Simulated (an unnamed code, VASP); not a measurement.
# Cr in VASP and in the unnamed code

INCAR

```
PREC = Accurate ; ENCUT = 600
EDIFF = 1E-6 ; ISMEAR = 0
SIGMA = 0.1 ; LREAL = F
LASPH = T ; NELM = 60
ALGO = Normal ; ISIF = 3
LWAVE = F ; LCHARG = F
GGA = PS ; IBRION = 2
NSW = 90 ; EDIFFG = -0.04
```

The input KPOINTS:

```
regular mesh
0
Gamma
  6 6 4
```

POSCAR

```
Cr
1.0
    2.4883407319     -1.6446028683      0.0000000000
    2.4883407319      1.6446028683      0.0000000000
    0.0000000000      0.0000000000      6.7087449643
Cr
4
Direct
    0.8500000000      0.1500000000      0.1170000000
    0.6500000000      0.3500000000      0.6170000000
    0.1500000000      0.8500000000      0.8830000000
    0.3500000000      0.6500000000      0.3830000000
```

Input for the unnamed code:

```yaml
crystal:
  lattice:
    - [2.4883407319, -1.6446028683, 0.0]
    - [2.4883407319, 1.6446028683, 0.0]
    - [0.0, 0.0, 6.7087449643]
  atoms:
    - { symbol: Cr, position: [0.85, 0.15, 0.117] }
    - { symbol: Cr, position: [0.65, 0.35, 0.617] }
    - { symbol: Cr, position: [0.15, 0.85, 0.883] }
    - { symbol: Cr, position: [0.35, 0.65, 0.383] }
basis:
  ecutwfc: 420
kpoints:
  mp_grid: { grid: [6, 6, 4] }
hamiltonian:
  xc: pbesol
scf:
  occupations: { method: gaussian, width: 0.1 }
  lower_state_search: "off"
output:
  forces: true
  stress: true
  eigenvalues: true
relax:
  adjacent_minimum: "off"
  f_tol: 0.04
  max_steps: 70
  cell: { stress_tol: 0.4 }
```

Alike in both runs: task relaxation of cell and atoms; functional PBEsol; k mesh 6 × 6 × 4; occupations gaussian, width 0.1 eV; no spin polarisation.

|  | VASP | unnamed code |
| --- | --- | --- |
| version | VASP 6.6.1 | unnamed code |
| potentials or method | VASP PAW PBE potentials, release 64 (Cr_pv) | scalar-relativistic, plane waves, PAW |
| plane-wave cutoff (eV) | 600 | 420 |
| valence electrons in the cell | 48 | 56 |

```tsv
	VASP	unnamed code	unnamed code less VASP
gap on the k mesh at the Fermi level, each at its own relaxed structure (eV)	none	none	-
relaxed volume (Å³/atom)	11.11	11.12	+0.011
relaxed length of the cell vector where the two differ most in proportion (Å)	8.002	8.005	+0.0030
```

VASP's potentials were made for PBE, not for PBEsol. A gap of «none» marks a metal or a gap that the smearing closes. VASP's potentials hold 48 valence electrons a cell and the unnamed code's 56, so a difference there can come from the potentials and not from the codes.

The k mesh is coarse, so the values compare programs but aren't converged. Noted on VASP's run: the volume moved by over 15 %; too few bands were computed for a metal, which may touch its energy and stress.

Checking the settings:

There is a warning in the output of the VASP run above:

```
Your highest band is occupied at some k-points! Unless you are
performing a calculation for an insulator or semiconductor, without
unoccupied bands, you have included TOO FEW BANDS!! Please increase
the parameter NBANDS in file INCAR to ensure that the highest band
is unoccupied at all k-points. It is always recommended to include
a few unoccupied bands to accelerate the convergence of
molecular-dynamics runs (even for insulators or semiconductors),
since the presence of unoccupied bands improves wavefunction
prediction and helps to suppress 'band-crossings'.
```

With 28 bands the highest one wasn't always empty. A run without an empty band can't tell whether further states should be occupied, and if they should, its results are off.

So the calculation was run again with this line in the INCAR, and nothing else changed:

```
NBANDS = 40
```

The warning no longer appears.

|  | first run | second run |
| --- | --- | --- |
| relaxed volume per atom (Å³) | 11.11 | 11.09 |
| relaxed length of the third cell vector (Å) | 8.002 | 7.999 |

Here the values hardly move, which could only be known by checking.

Both runs used VASP 6.6.1, the later one in a build with local bug fixes.
